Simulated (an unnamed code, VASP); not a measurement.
# Cross-check of MoSeS between VASP and the unnamed code, part 3 of 3

One calculation is typed for both programs; each brings its own data sets. How far apart do they land? The cell is taken from a series of runs on this material, whose earlier steps may have relaxed, scaled, displaced or heated it; both programs get it as it stands.

VASP 6.6.1 and the unnamed code.

So far: Starting point; the unnamed code: zone-centre phonons, PBEsol, pair 1; VASP: zone-centre phonons, PBEsol, pair 1; Side by side.

## (5) VASP: zone-centre phonons, PBEsol, pair 2

Level of this step: PBEsol, no spin polarisation; plane waves and PAW (Mo_sv, S, Se) (VASP).

Second derivatives magnify differences that forces hide, and they need a tight electronic threshold.

INCAR reads:

```
SYSTEM = MoSeS
PREC = Accurate
ENCUT = 500
EDIFF = 1E-08
NELM = 120
ISMEAR = 0
SIGMA = 0.01
LREAL = .FALSE.
ALGO = Normal
GGA = PS
NBANDS = 19
LASPH = .TRUE.
LORBIT = 11
LWAVE = .FALSE.
LCHARG = .FALSE.
ISIF = 2
LDIPOL = .TRUE.
IDIPOL = 3
DIPOL = 0.5 0.5 0.328
LVHAR = .TRUE.
IBRION = 8
GGA_COMPAT = .FALSE.
EFERMI = MIDGAP
NELMDL = -8
KPAR = 2
```

POSCAR reads:

```
MoSeS
1.0
    3.2992014338      0.0000000000      0.0000000000
   -1.6496007169      2.7739730620      0.0000000000
    0.0000000000      0.0000000000     30.4000000000
Mo S Se
1 1 1
Direct
    0.3320412057      0.6640824115      0.3297349600
    0.6673713213      0.3347426426      0.3793384229
    0.6672541396      0.3345082793      0.2744792486
```

KPOINTS reads:

```
Automatic mesh
0
Gamma
12 12 1
0 0 0
```

PAW data sets: Mo_sv, S and Se (PBE family, release 64).

On the command line:

```bash
> mpirun -np 2 vasp_std
```

Numbers of over 12 decimals in the logs are rounded to 6 here.

The log of the run:

```text
[banner, memory and clock lines left out]
running    2 mpi-ranks, on    1 nodes
[...]
[... a notice as in an earlier step ...]

 LDA part: xc-table for (Slater+PW92), standard interpolation
 POSCAR, INCAR and KPOINTS ok, starting setup
[...]
entering main loop
       N       E                     dE             d eps       ncg     rms          rms(c)
DAV:   1     0.147139204210E+03    0.14714E+03   -0.12444E+04  2314   0.985E+02
DAV:   2    -0.105372680437E+02   -0.15768E+03   -0.15407E+03  2333   0.209E+02
DAV:   3    -0.236227694983E+02   -0.13086E+02   -0.13030E+02  2238   0.559E+01
DAV:   4    -0.237839052731E+02   -0.16114E+00   -0.16062E+00  2140   0.690E+00
[...]
DAV:  29    -0.224535915921E+02   -0.81873E-07    0.49767E-10  1276   0.777E-05    0.195E-05
DAV:  30    -0.224535916111E+02   -0.18987E-07    0.73996E-10  1181   0.420E-05    0.127E-05
DAV:  31    -0.224535916159E+02   -0.48158E-08    0.83051E-10  1135   0.191E-05
   1 F= -.22453592E+02 E0= -.22453592E+02  d E =0.000000E+00
[...]
RMM:  10    -0.685001349664E-01    0.58708E-07    0.47527E-09  3051   0.595E-05    0.145E-05
RMM:  11    -0.685001199792E-01    0.14987E-07   -0.29040E-09  3028   0.386E-05    0.433E-06
RMM:  12    -0.685001241922E-01   -0.42130E-08   -0.86852E-09  3003   0.271E-05    0.153E-06
 first order change of Fermi-energy   0.33711E-01
 force on displaced ion       3 direction 2 :  -0.000  -8.673   0.382
 Linear response progress:
  Degree of freedom:   9/  9
       N       E                     dE             d eps       ncg     rms          rms(c)
RMM:   1    -0.160765359621E+00   -0.16077E+00   -0.10576E-01  4233   0.185E+00
RMM:   2    -0.126942974316E+00    0.33822E-01   -0.19501E-02  2791   0.644E-01    0.319E-01
RMM:   3    -0.122752883157E+00    0.41901E-02   -0.18445E-02  2823   0.408E-01    0.233E-01
RMM:   4    -0.121195777790E+00    0.15571E-02   -0.10353E-03  2548   0.144E-01    0.150E-01
[...]
RMM:  25    -0.121732207898E+00   -0.24556E-07    0.54386E-09  2777   0.315E-05    0.271E-07
RMM:  26    -0.121732222252E+00   -0.14355E-07    0.11655E-08  2821   0.314E-05    0.154E-07
RMM:  27    -0.121732227987E+00   -0.57345E-08   -0.42275E-09  2702   0.312E-05    0.584E-08
 first order change of Fermi-energy  -0.77212E+00
 force on displaced ion       3 direction 3 :   0.000   0.382  -8.898
 Linear response finished
```

Hardware: 2 MPI ranks of AMD EPYC 7R43 (Zen 3), shared host.

OUTCAR, selected parts (step 5):

```text
  Total       -1.9171411     -0.4529723      0.0691843      0.0000000     -0.0030309      0.0000000
  in kB      -11.0402777     -2.6085406      0.3984132      0.0000000     -0.0174542      0.0000000
  external PRESSURE =      -4.4168017 kB  Pullay stress =       0.0000000 kB

 POSITION                                       TOTAL-FORCE (eV/Angst)
 -----------------------------------------------------------------------------------
     -0.00000      1.84215     10.02394         0.000000     -0.001086      0.040761
      1.64960      0.92857     11.53189        -0.000000     -0.000398      0.004965
      1.64960      0.92792      8.34417         0.000000      0.001483     -0.045726
 -----------------------------------------------------------------------------------
    total drift:                                0.000000     -0.000047     -0.000075

[... 1 part as in an earlier step ...]

[... 1 further part left out ...]
```

## (6) the unnamed code: zone-centre phonons, PBEsol, pair 2

The same cell, functional and mesh now go to the unnamed code, which takes its cutoff from its data sets.

The cell is taken from a series of runs on this material, whose earlier steps may have relaxed, scaled, displaced or heated it; both programs get it as it stands.

input.yaml reads:

```yaml
crystal:
  lattice:
    - [3.2992014338, 0.0, 0.0]
    - [-1.6496007169, 2.773973062, 0.0]
    - [0.0, 0.0, 30.4]
  atoms:
    - { symbol: Mo, position: [0.3320412057, 0.6640824115, 0.32973496] }
    - { symbol: S, position: [0.6673713213, 0.3347426426, 0.3793384229] }
    - { symbol: Se, position: [0.6672541396, 0.3345082793, 0.2744792486] }
  periodic: [true, true, false]
kpoints:
  mp_grid: { grid: [12, 12, 1] }
hamiltonian:
  xc: pbesol
  pseudopotentials: { kind: paw, paw: { folder: soft_1 }, xc_functional: pbe }
scf:
  occupations: { method: fixed }
output:
  eigenvalues: true
phonons:
  method: dfpt
```

On the command line:

```bash
> dft run input.yaml --threads 4 --pin off --max-ram 16384MiB --backend cpu --events-out ev --progress --plain --runs-dir out
```

The log of the run:

```text
[...]
Crystal: 3 atoms, lattice volume = 278.218 Å³
Basis set: ecut = 420 eV, 5529 PW (Γ), exchange–correlation on 48×48×432 points (8 copies of the dense FFT grid, shifted against one another)
Bands: 22, of which v1, the nominal top of the filled ones, is band 18 counted from 1 (17 counted from 0)
Symmetry: 2 space group operations
k-points: 43 of 144 (time reversal used)
[...]
k-point 2: bands = [... 14 lower, -8.1770, -7.5129, -6.7608, -5.8816, -3.4652, -3.1520, -3.0985, -2.3634]
  k-point 42: bands = [... 14 lower, -8.8263, -8.6591, -7.3191, -6.1143, -3.7805, -3.2552, -2.6541, -1.3275]
[...]
ASR residual: 1.144e-4 → 0.000e0 eV/Å²; symmetrization residual: 1.051e-5 eV/Å²
  ASR residual per site (eV/Å²): 1.14e-4 3.28e-5 5.32e-5
  Γ frequencies (cm⁻¹): 0.00 0.00 0.00 203.49 205.87 289.80 344.90 351.30 435.81
[...]
[key lines of the parts left out:]
SCF converged after 13 iterations
Free energy (F): -11209.055109 eV
Fermi energy:    -5.645027 eV
```

Run time: 1.8 min. Hardware: 4 threads of Arm Neoverse V1, shared host; peak memory 1.3 GiB.

## (7) Differences

What differs besides the data sets and the points named for the pairs above, as far as they apply: the data sets hold 36 valence electrons in the unnamed code (on its PAW soft_1 files) and 26 in VASP. Total energies have different zeros and are not compared.

Both answers:

```csv
quantity,unnamed code,VASP,difference
frequency 1 of the sorted lists (cm⁻¹),0.0,-173.6,+173.6
```

That frequency is where the two lists differ most. Here are all the zone-centre modes by rising frequency (cm⁻¹; imaginary ones negative). Three are rigid translations and should lie at zero:

```
program                                                         modes
 unnamed      0.0, 0.0, 0.0, 203.5, 205.9, 289.8, 344.9, 351.3, 435.8
   VASP  -173.6, -0.2, -0.1, 203.8, 206.4, 311.0, 344.9, 351.7, 465.4
```

Not compared: the zone-centre modes one by one (VASP has an acoustic mode far from zero). Where the cell holds vacuum, a pressure given here is an average over it and none of the material.

## (8) Results

| Item | Value |
| --- | --- |
| difference in frequency 1 of the sorted lists (zone-centre phonons, PBEsol, pair 1) | 174 cm⁻¹ |
| difference in frequency 1 of the sorted lists (zone-centre phonons, PBEsol, pair 2) | 174 cm⁻¹ |

The difference in frequency 1 of the sorted lists is 174 cm⁻¹ (zone-centre phonons, PBEsol, pair 1). The data sets hold unlike numbers of valence electrons (36 in the unnamed code and 26 in VASP), so part of the differences may come from the potentials. What causes the difference of the zone-centre phonons, PBEsol, pair 1 pair stays open here. What causes the difference of the zone-centre phonons, PBEsol, pair 2 pair stays open here. How closely two codes agree says nothing of how well the functional describes the real material.

## Rerun: the dipole correction in a response run

Step 3, named below, is in an earlier part.

The input of VASP's phonon run in step 3 combines linear response (IBRION = 8) with the dipole correction (LDIPOL). VASP doesn't warn of that, but in this version the combination can spoil the modes that move atoms along the normal. The modes show it: a free slab can be moved in any direction at no cost, so three of them must be zero, yet only two lie within 10 cm⁻¹ of zero.

The rerun leaves the dipole correction out. Changes to INCAR:

```diff
-LDIPOL = .TRUE.
-IDIPOL = 3
-DIPOL = 0.5 0.5 0.328
-LVHAR = .TRUE.
-KPAR = 2
+KPAR = 16
```

KPAR shares the k points among the ranks. Before and after:

| run | LDIPOL |
| --- | --- |
| first run | on |
| rerun | off |
| finite displacements | on |

The modes in cm⁻¹, with imaginary ones negative and each column sorted, so that a row need not be the same vibration throughout:

| no. | first run | rerun | finite displacements |
| --- | --- | --- | --- |
| 1 | -174.3 | -0.1 | -0.1 |
| 2 | -0.1 | -0.1 | -0.1 |
| 3 | -0.1 | -0.1 | 0.0 |
| 4 | 205.1 | 205.0 | 204.9 |
| 5 | 206.9 | 206.9 | 206.9 |
| 6 | 311.7 | 291.4 | 291.3 |
| 7 | 348.5 | 348.2 | 348.1 |
| 8 | 352.5 | 352.6 | 352.5 |
| 9 | 467.7 | 437.9 | 437.9 |

Finite displacements (IBRION = 6) are an independent check, and do work with the dipole correction. Row by row, the rerun and that check differ by at most 0.1 cm⁻¹. The first run was on 2 MPI ranks of AMD EPYC 7R43 (Zen 3), shared host. The new runs used another build of VASP 6.6.1, on 16 MPI ranks of AMD EPYC (Zen 4) in a virtual machine, shared host.

Other runs of this study shared this setting, and were rerun too (modes are numbered from the lowest):

| run | quantity | first | rerun |
| --- | --- | --- | --- |
| PBEsol phonon run, first cell vector 3.299 Å (step 5) | mode 1 (cm⁻¹) | -173.6 | -0.2 |
|  | mode 6 (cm⁻¹) | 311.0 | 290.9 |

Row by row, the first run and the rerun differ most at no. 1 (-174.3 against -0.1 cm⁻¹), no. 6 (311.7 against 291.4 cm⁻¹) and no. 9 (467.7 against 437.9 cm⁻¹). These values supersede the first ones. Other numbers and conclusions above still rest on the first settings, and may be off too.

[Lines on the potential files, build, host, timing and source positions are cut from VASP's logs without a mark.]

[Logs are printed without paths, hosts, clocks, repeated set-up lines and the standing remarks that a program may print on its own settings, such as how far it seeks lower states.]

[Hosts, paths, dates, database ids (printed as entryN), source tags and the programs' standing remarks are cut or masked in the printed files.]

[VASP runs that did not converge can be left out without a line of their own.]
